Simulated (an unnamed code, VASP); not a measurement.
# GeSe2 in two plane-wave programs, part 2 of 2

Wanted: the spread between two codes on one cell, functional and k mesh. The cell is taken from a series of runs on this material, whose earlier steps may have relaxed, scaled, displaced or heated it; both programs get it as it stands.

VASP 6.6.1 and the unnamed code.

So far: The starting structure; VASP: zone-centre phonons, PBE.

**3. The unnamed code: zone-centre phonons, PBE**

Level of this step: the unnamed code beside VASP: Kohn-Sham DFT, plane waves, PBE (unnamed code).

The unnamed code runs on its PAW soft_1 files.

The same cell, functional, mesh and smearing now go to the unnamed code, which takes its cutoff from its data sets.

input.yaml reads:

```yaml
crystal:
  lattice:
    - [3.5341328992, 0.0, 0.0]
    - [-1.7670664496, 3.0300423824, 0.0]
    - [0.0, 0.0, 30.46]
  atoms:
    - { symbol: Ge, position: [0.3331113442, 0.6662226884, 0.3282994091] }
    - { symbol: Se, position: [0.6667776612, 0.3335553225, 0.3837638356] }
    - { symbol: Se, position: [0.6667776612, 0.3335553225, 0.2728349826] }
  periodic: [true, true, false]
kpoints:
  mp_grid: { grid: [15, 15, 1] }
hamiltonian:
  xc: pbe
  pseudopotentials: { kind: paw, paw: { folder: soft_1 } }
scf:
  occupations: { method: methfessel_paxton, width: 0.2 }
output:
  eigenvalues: true
phonons:
  method: dfpt
```

Run with:

```sh
> dft run input.yaml --threads 4 --pin off --max-ram 16384MiB --backend cpu --events-out ev --progress --plain --runs-dir out
```

Numbers of over 12 decimals in the logs are rounded to 6 here.

Output:

```text
Warning: crystal.symmetry: narrowed to the stabiliser of the run's FFT grids — unitary ops 4 → 2. A phonons.method: dfpt run fills in the rows of the dynamical matrix that it does not solve by its symmetry operations, which is exact only for operations that map its FFT grids onto themselves: filled in by any other, the frequencies could depend on the order in which like atoms are typed, or, by more than the grids' own error, on where the crystal sits among the grids' points. Excluded: 2 operations. The run can therefore solve more perturbations, solve them on more k-points, or both, and cost more. [rest of the remark cut]
Engine: dft, aarch64-unknown-linux-gnu
Pseudopotentials: kind: paw
Pseudopotential: Ge, paw, valence charge 14, recommended cutoff 420 eV (normal), soft_1/Ge.paw
Pseudopotential: Se, paw, valence charge 16, recommended cutoff 420 eV (normal), soft_1/Se.paw
Functional definition: PBE
  parameter kappa = 0.804
  parameter beta = 0.066725
  exchange = pbe_x(kappa = kappa, mu = beta*pi^2/3)
  correlation = pbe_c(beta = beta)
Crystal: 3 atoms, lattice volume = 326.183 Å³
Basis set: ecut = 420 eV, 6339 PW (Γ), exchange–correlation on 48×48×432 points (8 copies of the dense FFT grid, shifted against one another)
Bands: 28, of which v1, the nominal top of the filled ones, is band 23 counted from 1 (22 counted from 0)
Symmetry: 4 space group operations
k-points: 64 of 225 (irreducible under 2 space group operations, time reversal used)
Non-local potential: Ge, projectors of the file, l = 0: 2, l = 1: 2, l = 2: 3, l = 3: 1
Non-local potential: Se, projectors of the file, l = 0: 2, l = 1: 2, l = 2: 3, l = 3: 1
PAW form: soft (Blöchl's): semilocal exchange-correlation on the pseudo side does not see the compensation charge
PAW one-centre angular grid: Ge, 590 points (default); XC on 64 Gauss nodes
PAW one-centre angular grid: Se, 590 points (default); XC on 64 Gauss nodes
Initial density: superposition of atomic densities (neutral atoms: chi_scale 0, normalization atom)
Initial wavefunctions: pseudopotential atomic-orbital guess
Functional: x = pbe(κ = 0.804, μ = 0.219515), c = pbe(β = 0.066725)
iter 1 solved again at ethr=1.20e-3 eV; its pass at ethr=3.10e-3 eV (dr2=5.54e-1 eV) is discarded
SCF iter   1: F=—  HF=-15232.804005 eV  |F-HF|=—  |Δ(HF+E_count)|=         —  Δρ=1.28e-2  dr2=5.57e-1  ethr=1.20e-3  ⟨swp⟩=1.7  Hψ=12743  notcnv=0
preconditioner: auto → LDOS  [metal: Δε(μ)=0.054 eV  Ē_g=9.769 eV  σ=0.200 eV  W_gap=0.22  n_scr=18 (ndim 8)  ℏωp=8.2 eV  f_vac=0.762  D(μ)=1.33/eV (n_scr^D=8)  β→1.0]
SCF iter   2: F=—  HF=-15232.693246 eV  |F-HF|=—  |Δ(HF+E_count)|=   1.11e-1  S|Δr|=    0.00e0  Δρ=3.93e-3  dr2=6.06e-2  ethr=1.20e-3  ⟨swp⟩=3.9  Hψ=3536  notcnv=0
SCF iter   3: F=—  HF=-15232.677610 eV  |F-HF|=—  |Δ(HF+E_count)|=   1.56e-2  S|Δr|=    0.00e0  Δρ=1.21e-3  dr2=8.25e-3  ethr=1.32e-4  ⟨swp⟩=3.4  Hψ=4490  notcnv=0  defer=19
SCF iter   4: F=—  HF=-15232.672954 eV  |F-HF|=—  |Δ(HF+E_count)|=   4.66e-3  S|Δr|=    0.00e0  Δρ=3.17e-4  dr2=4.43e-4  ethr=1.79e-5  ⟨swp⟩=3.0  Hψ=3463  notcnv=0  defer=19
SCF iter   5: F=—  HF=-15232.672858 eV  |F-HF|=—  |Δ(HF+E_count)|=   9.61e-5  S|Δr|=    0.00e0  Δρ=8.65e-5  dr2=3.84e-5  ethr=9.62e-7  ⟨swp⟩=3.3  Hψ=3627  notcnv=0  defer=19
SCF iter   6: F=—  HF=-15232.672854 eV  |F-HF|=—  |Δ(HF+E_count)|=   3.66e-6  S|Δr|=    0.00e0  Δρ=3.13e-5  dr2=4.09e-6  ethr=8.34e-8  ⟨swp⟩=3.6  Hψ=4054  notcnv=0  defer=19
SCF iter   7: F=—  HF=-15232.672895 eV  |F-HF|=—  |Δ(HF+E_count)|=   4.03e-5  S|Δr|=    0.00e0  Δρ=6.25e-6  dr2=1.42e-7  ethr=8.90e-9  ⟨swp⟩=2.7  Hψ=2657  notcnv=0  defer=19
SCF iter   8: F=—  HF=-15232.672895 eV  |F-HF|=—  |Δ(HF+E_count)|=   2.69e-7  S|Δr|=    0.00e0  Δρ=1.19e-6  dr2=1.44e-8  ethr=3.08e-10  ⟨swp⟩=3.0  Hψ=3706  notcnv=0  defer=19
SCF iter   9: F=—  HF=-15232.672895 eV  |F-HF|=—  |Δ(HF+E_count)|=   2.44e-9  S|Δr|=    0.00e0  Δρ=3.52e-7  dr2=5.47e-10  ethr=3.12e-11  ⟨swp⟩=3.0  Hψ=3654  notcnv=0  defer=19
SCF iter  10: F=—  HF=-15232.672895 eV  |F-HF|=—  |Δ(HF+E_count)|=   3.57e-9  S|Δr|=    0.00e0  Δρ=8.39e-8  dr2=1.68e-11  ethr=1.19e-12  ⟨swp⟩=3.0  Hψ=3936  notcnv=0  defer=19
SCF iter  11: F=-15232.672895 eV  HF=-15232.672895 eV  |F-HF|=0.00e0  |Δ(HF+E_count)|=   1.28e-9  S|Δr|=    0.00e0  Δρ=1.13e-8  dr2=5.91e-13  ethr=1.00e-12  ⟨swp⟩=14.2  Hψ=11868  notcnv=0
SCF 1 converged in 11 iterations: F = -15232.672895 eV  dr2 = 5.91e-13
  greatest PAW one-centre occupation: 1.000 electrons in one spin orbital (limit 2), on the Se atom at site 1 (counted from 0), in its partial waves of l = 2
DFPT response loops at Γ: preconditioner auto → none (partly filled bands, converged f_vac=0.765); β = 0.50; Broyden in place of MSR1
SCF converged after 11 iterations
Stability not checked: this state was not tested for a lower state beside it, because cold or Methfessel-Paxton smearing, or corrected tetrahedra, fill the levels in a way that the test cannot read (fill_not_monotonic; see scf.lower_state_search)
Free energy (F): -15232.672895 eV
Harris-Foulkes:  -15232.672895 eV  (|F-HF|=0.00e0)
Internal energy: -15232.678470 eV  (E = F + TS)
E sigma→0 (E₀):  -15232.674289 eV
Entropy (-TS):   0.005575 eV (1.858 meV/atom)
Fermi energy:    -5.541926 eV
Step filling:    the computed levels leave a gap of 0.0124 eV = 0.1 smearing widths at the electron count; against every level under it full and every level over it empty, smearing changes F+E_penalty+E_count by +4.264 meV and its σ→0 estimate by +2.870 meV
--- Per-component energies (eV) ---
  E_band       = -1542.465491
  E_kinetic    = 311.802255
  E_local      = -112845.720759  (includes V_loc(G=0)·N_el)
  E_nonlocal   = -490.512796
  E_hartree    = 56197.032704
  E_xc         = -240.299477
  E_vxc        = -243.751747  (∫ρ·V_xc dr)
  E_paw        = -6273.749021  (= ΣΔE_a)
  E_vpaw       = -668.347184  (= ΣTr[D̂ρ^β])
  E_aug_tail   = -0.000730  (compensation charges beyond the density's cutoff)
  E_ewald      = 48108.769354
  E_smearing   = 0.005575  (= −TS)
  E_closure    = -0.000000  (closes the sum)
  Σ components = -15232.672895   (vs F -15232.672895, Δ=0.00e0)
--- Band table (eV; the first three rows and the last of 64) ---
  k-point 0: bands = [... 19 lower, -5.9814, -5.9126, -4.9816, -4.9219, -4.8492, -1.5730 (-1.5730°), -1.4760 (-1.4760°), -1.3906, ... 1 higher]
  k-point 1: bands = [... 19 lower, -6.5648, -6.1041, -5.3088, -5.0443, -4.4272, -1.6877 (-1.6877°), -1.4522 (-1.4522°), -1.1140, ... 1 higher]
  k-point 2: bands = [... 19 lower, -7.6071, -6.4124, -6.1327, -5.2130, -4.1218, -2.0304, -1.1784 (-1.1784°), -0.6400, ... 1 higher]
  k-point 63: bands = [... 19 lower, -9.5675, -9.2102, -7.2688, -6.2542, -5.0031, -2.5847, -0.6666, -0.2792, ... 1 higher]
  ° read free of the cell's end (the report's vacuum.weakly_bound_levels)
--- Phonons (Γ-DFPT): 9 representative perturbations + reference, on 64 of 225 k-points (Σ response iterations 32) ---
  ASR residual: 6.491e-5 → 0.000e0 eV/Å²; symmetrization residual: 8.412e-6 eV/Å²
  The last average, over the group as it would stand without the narrowing to the FFT grids, took up to 1.303e-5 eV/Å² of the zone centre's force constants
  ASR residual per site (eV/Å²): 1.65e-5 6.49e-5 4.39e-5
  Γ frequencies (cm⁻¹): -84.56 -83.35 0.00 0.00 0.00 132.77 135.50 170.65 179.34
  non-analytic LO–TO correction: not included (Born effective charges unavailable; polar crystals: no LO–TO splitting at Γ)
```

Run time: 2.5 min. Hardware: 4 threads of Arm Neoverse V1, shared host; peak memory 2.1 GiB.

Reading the cycles: dr2 is the Hartree energy of the density residual (eV), the measure of convergence; HF is the Harris–Foulkes estimate of the energy, which meets the free energy F at convergence.

**4. Comparison**

Known differences besides the potentials themselves: the unnamed code cuts the interaction across the vacuum, VASP repeats the sheet with a dipole correction (LDIPOL); the data sets hold 46 valence electrons in the unnamed code (on its PAW soft_1 files) and 26 in VASP; the cutoff is 420 eV in the unnamed code and 500 eV in VASP. Total energies have different zeros and are not compared.

The two programs side by side:

| quantity | unnamed code | VASP | difference |
| --- | --- | --- | --- |
| frequency 3 of the sorted lists (cm⁻¹) | 0.0 | -83.5 | +83.5 |

That frequency is where the two lists differ most. Here are all the zone-centre modes by rising frequency (cm⁻¹; imaginary ones negative). Three are rigid translations and should lie at zero:

| program | modes |
| --- | --- |
| unnamed code | -84.6, -83.3, 0.0, 0.0, 0.0, 132.8, 135.5, 170.7, 179.3 |
| VASP | -146.5, -84.7, -83.5, -1.1, -0.9, 131.4, 134.5, 165.4, 180.2 |

Not compared: the zone-centre modes one by one (VASP has an acoustic mode far from zero). Where the cell holds vacuum, a pressure given here is an average over it and none of the material.

**5. Results**

```json
{
 "difference in frequency 3 of the sorted lists (zone-centre phonons, PBE)": "83 cm⁻¹"
}
```

In words: The difference in frequency 3 of the sorted lists is 83 cm⁻¹ (zone-centre phonons, PBE). The data sets hold unlike numbers of valence electrons (46 in the unnamed code and 26 in VASP), so part of the differences may come from the potentials. What causes the difference of the zone-centre phonons, PBE pair stays open here. Such differences can come from data sets, numerical settings and the points named under the comparisons, not from the functional's error against experiment.

**A fault in the set-up: the dipole correction in a response run**

The run discussed here is from an earlier part, so its input isn't shown above.

The input of VASP's phonon run of GeSe2 at PBE combines linear response (IBRION = 8) with the dipole correction (LDIPOL). VASP doesn't warn of that, but in this version the combination can spoil the modes that move atoms along the normal. The modes show it: a free slab can be moved in any direction at no cost, so three of them must be zero, yet only two lie within 10 cm⁻¹ of zero.

The rerun leaves the dipole correction out. Changes to INCAR:

```diff
-LDIPOL = .TRUE.
-IDIPOL = 3
-DIPOL = 0.5 0.5 0.328
-LVHAR = .TRUE.
-KPAR = 2
+KPAR = 8
```

KPAR shares the k points among the ranks. The runs of the test:

| run | LDIPOL |
| --- | --- |
| first run | on |
| rerun | off |
| finite displacements | on |

The modes in cm⁻¹, with imaginary ones negative and each column sorted, so that a row need not be the same vibration throughout:

| no. | first run | rerun | finite displacements | unnamed code, unchanged |
| --- | --- | --- | --- | --- |
| 1 | -146.5 | -84.7 | -84.8 | -84.6 |
| 2 | -84.7 | -83.5 | -83.6 | -83.3 |
| 3 | -83.5 | -1.1 | -0.5 | 0.0 |
| 4 | -1.1 | -0.9 | -0.4 | 0.0 |
| 5 | -0.9 | -0.7 | -0.4 | 0.0 |
| 6 | 131.4 | 131.4 | 132.4 | 132.8 |
| 7 | 134.5 | 134.5 | 135.3 | 135.5 |
| 8 | 165.4 | 170.3 | 171.0 | 170.7 |
| 9 | 180.2 | 180.0 | 180.0 | 179.3 |

Finite displacements (IBRION = 6) are an independent check, and do work with the dipole correction. Row by row, the rerun and that check differ by at most 1.1 cm⁻¹. The first run was on 2 MPI ranks of Intel Xeon Platinum 8488C (Sapphire Rapids), shared host. The new runs used another build of VASP 6.6.1, on 8 MPI ranks of AMD EPYC (Zen 3) in a virtual machine, shared host.

Row by row, the first run and the rerun differ most at no. 1 (-146.5 against -84.7 cm⁻¹) and no. 3 (-83.5 against -1.1 cm⁻¹). Row by row, the rerun and the unnamed code differ by at most 1.4 cm⁻¹. The new values replace the first ones. The other numbers above are still those of the first settings.

[Lines on the potential files, build, host, timing and source positions are cut from VASP's logs without a mark.]

[Logs are printed without paths, hosts, clocks, repeated set-up lines and the standing remarks that a program may print on its own settings, such as how far it seeks lower states.]

[Hosts, paths, dates, database ids (printed as entryN), source tags and the programs' standing remarks are cut or masked in the printed files.]

[VASP runs that did not converge can be left out without a line of their own.]
